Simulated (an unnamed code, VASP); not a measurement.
# Cross-check of ReOs (Os-Re stack, (100) layers) between VASP and the unnamed code, part 2 of 2

One calculation is typed for both programs; each brings its own data sets. How far apart do they land? Of the first pair: The structure shown is the end of the unnamed-code relaxation below.

VASP 6.6.1 and the unnamed code.

So far: The structure; the unnamed code: relaxation, PBEsol; VASP: single point, PBEsol; Differences.

**5. VASP: zone-centre phonons, PBEsol**

Level of this step: PBEsol; plane waves and PAW (Os, Re) (VASP).

Second derivatives magnify differences that forces hide, and they need a tight electronic threshold.

INCAR

```
SYSTEM = ReOs
PREC = Accurate
ENCUT = 600
EDIFF = 1E-08
NELM = 120
ISMEAR = 1
SIGMA = 0.2
LREAL = .FALSE.
ALGO = Normal
GGA = PS
NBANDS = 13
LASPH = .TRUE.
LORBIT = 11
LWAVE = .FALSE.
LCHARG = .FALSE.
ISIF = 2
LDIPOL = .TRUE.
IDIPOL = 3
DIPOL = 0.5 0.5 0.234
LVHAR = .TRUE.
IBRION = 8
GGA_COMPAT = .FALSE.
NELMDL = -8
KPAR = 2
```

POSCAR

```
ReOs
1.0
    2.8258898375      0.0000000000      0.0000000000
    0.0000000000      2.8258898375      0.0000000000
    0.0000000000      0.0000000000     27.6888403229
Os Re
1 1
Direct
    0.0000000000      0.0000000000      0.2076205383
    0.5000000000      0.5000000000      0.2598753860
```

KPOINTS

```
Automatic mesh
0
Gamma
6 6 1
0 0 0
```

The projector-augmented-wave data sets are Os and Re (PBE family, release 64).

Launch:

```sh
$ mpirun -np 2 vasp_std
```

Numbers of over 12 decimals in the logs are rounded to 6 here.

The log of the run:

```text
[banner, memory and clock lines left out]
running    2 mpi-ranks, on    1 nodes
[...]
[... a notice as in an earlier step ...]

 LDA part: xc-table for (Slater+PW92), standard interpolation
 POSCAR, INCAR and KPOINTS ok, starting setup
[...]
entering main loop
       N       E                     dE             d eps       ncg     rms          rms(c)
DAV:   1     0.750679831582E+02    0.75068E+02   -0.50337E+03   382   0.886E+02
DAV:   2    -0.130190026307E+02   -0.88087E+02   -0.81059E+02   408   0.195E+02
DAV:   3    -0.231111609474E+02   -0.10092E+02   -0.90713E+01   470   0.744E+01
DAV:   4    -0.235450084581E+02   -0.43385E+00   -0.42050E+00   354   0.144E+01
[...]
DAV:  30    -0.219792446692E+02   -0.34155E-07   -0.50285E-10   200   0.417E-04    0.789E-05
DAV:  31    -0.219792446822E+02   -0.12973E-07   -0.27312E-10   245   0.638E-04    0.158E-04
DAV:  32    -0.219792446894E+02   -0.71535E-08   -0.24840E-10   205   0.310E-04
   1 F= -.21979245E+02 E0= -.21975044E+02  d E =-.126031E-01
[...]
RMM:  14    -0.151151129934E+00    0.10046E-07    0.54080E-08   941   0.525E-05    0.576E-06
RMM:  15    -0.151151147047E+00   -0.17113E-07   -0.10791E-07  1045   0.342E-05    0.250E-06
RMM:  16    -0.151151147598E+00   -0.55075E-09    0.64139E-09  1017   0.242E-05    0.180E-06
 first order change of Fermi-energy  -0.88321E-01
 force on displaced ion       2 direction 1 : -16.952   0.000   0.594
 Linear response progress:
  Degree of freedom:   4/  4
       N       E                     dE             d eps       ncg     rms          rms(c)
RMM:   1    -0.138595384552E+00   -0.13860E+00   -0.60733E+00   274   0.158E+02
RMM:   2    -0.209074050305E+00   -0.70479E-01   -0.69908E-02   518   0.346E+00    0.677E-01
RMM:   3    -0.270249361472E+00   -0.61175E-01   -0.90714E-02   535   0.299E+00    0.199E+00
RMM:   4    -0.201928058996E+00    0.68321E-01   -0.14683E-02   488   0.188E+00    0.564E-01
[...]
RMM:  26    -0.199761016269E+00   -0.10816E-07    0.21372E-08   549   0.168E-05    0.546E-07
RMM:  27    -0.199761032741E+00   -0.16472E-07    0.27226E-08   570   0.146E-05    0.456E-07
RMM:  28    -0.199761041990E+00   -0.92493E-08    0.24911E-08   496   0.152E-05    0.140E-07
 first order change of Fermi-energy   0.19475E+01
 force on displaced ion       2 direction 3 :   0.000   0.000  -9.830
 Linear response finished
```

Parts of OUTCAR (step 5):

```text
  Total        0.3777132      0.3777132     -0.9481887      0.0000000      0.0000000      0.0000000
  in kB        2.7368909      2.7368909     -6.8705283      0.0000000      0.0000000      0.0000000
  external PRESSURE =      -0.4655821 kB  Pullay stress =       0.0000000 kB

 POSITION                                       TOTAL-FORCE (eV/Angst)
 -----------------------------------------------------------------------------------
      0.00000      0.00000      5.74877        -0.000000      0.000000      0.651627
      1.41294      1.41294      7.19565         0.000000     -0.000000     -0.651627
 -----------------------------------------------------------------------------------
    total drift:                                0.000000     -0.000000     -0.000046

[... 2 further parts left out ...]
```

Energies printed during the response cycles are not total energies of the cell.

**6. The unnamed code: zone-centre phonons, PBEsol**

The same cell, functional, mesh and smearing now go to the unnamed code, which takes its cutoff from its data sets.

The cell is taken from a series of runs on this material, whose earlier steps may have relaxed, scaled, displaced or heated it; both programs get it as it stands.

input.yaml

```yaml
crystal:
  lattice:
    - [2.8258898375, 0.0, 0.0]
    - [0.0, 2.8258898375, 0.0]
    - [0.0, 0.0, 27.6888403229]
  atoms:
    - { symbol: Os, position: [0.0, 0.0, 0.2076205383] }
    - { symbol: Re, position: [0.5, 0.5, 0.259875386] }
  periodic: [true, true, false]
kpoints:
  mp_grid: { grid: [6, 6, 1] }
hamiltonian:
  xc: pbesol
  pseudopotentials: { kind: paw, paw: { folder: soft_1 }, xc_functional: pbe }
scf:
  occupations: { method: methfessel_paxton, width: 0.2 }
output:
  eigenvalues: true
phonons:
  method: dfpt
  qmesh: [2, 2, 1]
  temperatures: { t_max: 1000, t_step: 50 }
  qpath:
    path: [[0.0, 0.0, 0.0], [0.0, 0.5, 0.0], [0.5, 0.5, 0.0], [0.0, 0.0, 0.0]]
    npoints: 10
```

Launch:

```sh
$ dft run input.yaml --threads 4 --pin off --max-ram 20480MiB --backend cpu --events-out ev --progress --plain --runs-dir out
```

The log of the run:

```text
[...]
Crystal: 2 atoms, lattice volume = 221.113 Å³
Basis set: ecut = 420 eV, 4353 PW (Γ), exchange–correlation on 40×40×384 points (8 copies of the dense FFT grid, shifted against one another)
Bands: 20, of which v1, the nominal top of the filled ones, is band 16 counted from 1 (15 counted from 0)
Symmetry: 8 space group operations
k-points: 10 of 36
[...]
largest difference from the sums on the solved wave vectors: F 1.86e-1 eV, S 2.50e-4 and C_V 6.41e-5 eV/K
  zero-point energy: 0.055853 eV/cell   skipped modes (ω ≤ 0): 3   left out of the sums: 1.03e-3 of the cell's modes: C_V's classical limit lies that fraction below 3 k_B per atom; for a crystal, a wire or a layer, F and S can be off by more, and a phonons.interpolated_qmesh denser along its periods is the remedy for the sampling
[key lines of the parts left out:]
SCF converged after 15 iterations
Free energy (F): -21987.024617 eV
Fermi energy:    -5.077529 eV
```

Wall time 38 s (4 threads of Arm Neoverse V1, shared host); peak memory 0.78 GiB.

**7. Comparison**

What differs besides the data sets and the points named for the pairs above, as far as they apply: VASP's run holds the zone centre alone; the data sets hold 31 valence electrons in the unnamed code (on its PAW soft_1 files) and 15 in VASP; the cutoff is 420 eV in the unnamed code and 600 eV in VASP. Total energies have different zeros and are not compared.

Both answers:

| quantity | unnamed code | VASP | difference |
| --- | --- | --- | --- |
| optical mode 1 (cm⁻¹) | 172.7 | 177.8 | -2.83 % |
| optical mode 2 to 3 (cm⁻¹) | 222.7 | 221.3 | +0.60 % |

Modes are paired by rising frequency, not by their patterns, so a pair may set unlike modes beside each other; they are those without the splitting of longitudinal modes. Where the cell holds vacuum, a pressure given here is an average over it and none of the material.

**8. Outcome**

| Quantity | Value |
| --- | --- |
| r.m.s. force difference (single point, PBEsol) | 25 meV/Å |
| r.m.s. difference of the optical zone-centre modes, each program's sorted by frequency (zone-centre phonons, PBEsol) | 3.1 cm⁻¹ |
| difference in optical mode 1 (zone-centre phonons, PBEsol) | -2.8 % |

What this shows: The r.m.s. force difference is 25 meV/Å (single point, PBEsol), beyond the 12 meV/Å picked in this series as the mark of a large difference. The data sets hold unlike numbers of valence electrons (31 in the unnamed code and 15 in VASP), so part of the differences may come from the potentials. What causes the difference of the single point, PBEsol pair stays open here. Among the rows given in per cent, the largest difference of the zone-centre phonons, PBEsol pair is in optical mode 1, -2.8 %. What causes the difference of the zone-centre phonons, PBEsol pair stays open here. How closely two codes agree says nothing of how well the functional describes the real material.

**A fault in the set-up: the dipole correction in a response run**

The input of VASP's phonon run in step 5 combines linear response (IBRION = 8) with the dipole correction (LDIPOL). VASP doesn't warn of that, but in this version the combination can spoil the modes that move atoms along the normal.

The rerun leaves the dipole correction out. Changes to INCAR:

```diff
-LDIPOL = .TRUE.
-IDIPOL = 3
-DIPOL = 0.5 0.5 0.234
-LVHAR = .TRUE.
```

The runs side by side:

| run | LDIPOL |
| --- | --- |
| first run | on |
| rerun | off |
| finite displacements | on |

The modes in cm⁻¹, with imaginary ones negative and each column sorted, so that a row need not be the same vibration throughout:

| no. | first run | rerun | finite displacements | unnamed code, unchanged |
| --- | --- | --- | --- | --- |
| 1 | -8.8 | 0.0 | 0.0 | 0.0 |
| 2 | 0.0 | 0.0 | 0.0 | 0.0 |
| 3 | 0.0 | 0.0 | 0.0 | 0.0 |
| 4 | 177.8 | 177.1 | 177.4 | 172.7 |
| 5 | 221.3 | 221.3 | 220.1 | 222.7 |
| 6 | 221.3 | 221.3 | 220.1 | 222.7 |

Finite displacements (IBRION = 6) are an independent check, and do work with the dipole correction. Row by row, the rerun and that check differ by at most 1.2 cm⁻¹. The first run was on 2 MPI ranks of Intel Xeon 6975P-C (Granite Rapids), shared host. The new runs used another build of VASP 6.6.1, on 2 MPI ranks of AMD EPYC (Zen 3) in a virtual machine, shared host.

Row by row, the first run and the rerun differ most at no. 1 (-8.8 against 0.0 cm⁻¹). Row by row, the rerun and the unnamed code differ by at most 4.4 cm⁻¹. These values supersede the first ones. Other numbers and conclusions above still rest on the first settings, and may be off too.

[Lines on the potential files, build, host, timing and source positions are cut from VASP's logs without a mark.]

[Logs are printed without paths, hosts, clocks, repeated set-up lines and the standing remarks that a program may print on its own settings, such as how far it seeks lower states.]

[Hosts, paths, dates, database ids (printed as entryN), source tags and the programs' standing remarks are cut or masked in the printed files.]

[VASP runs that did not converge can be left out without a line of their own.]
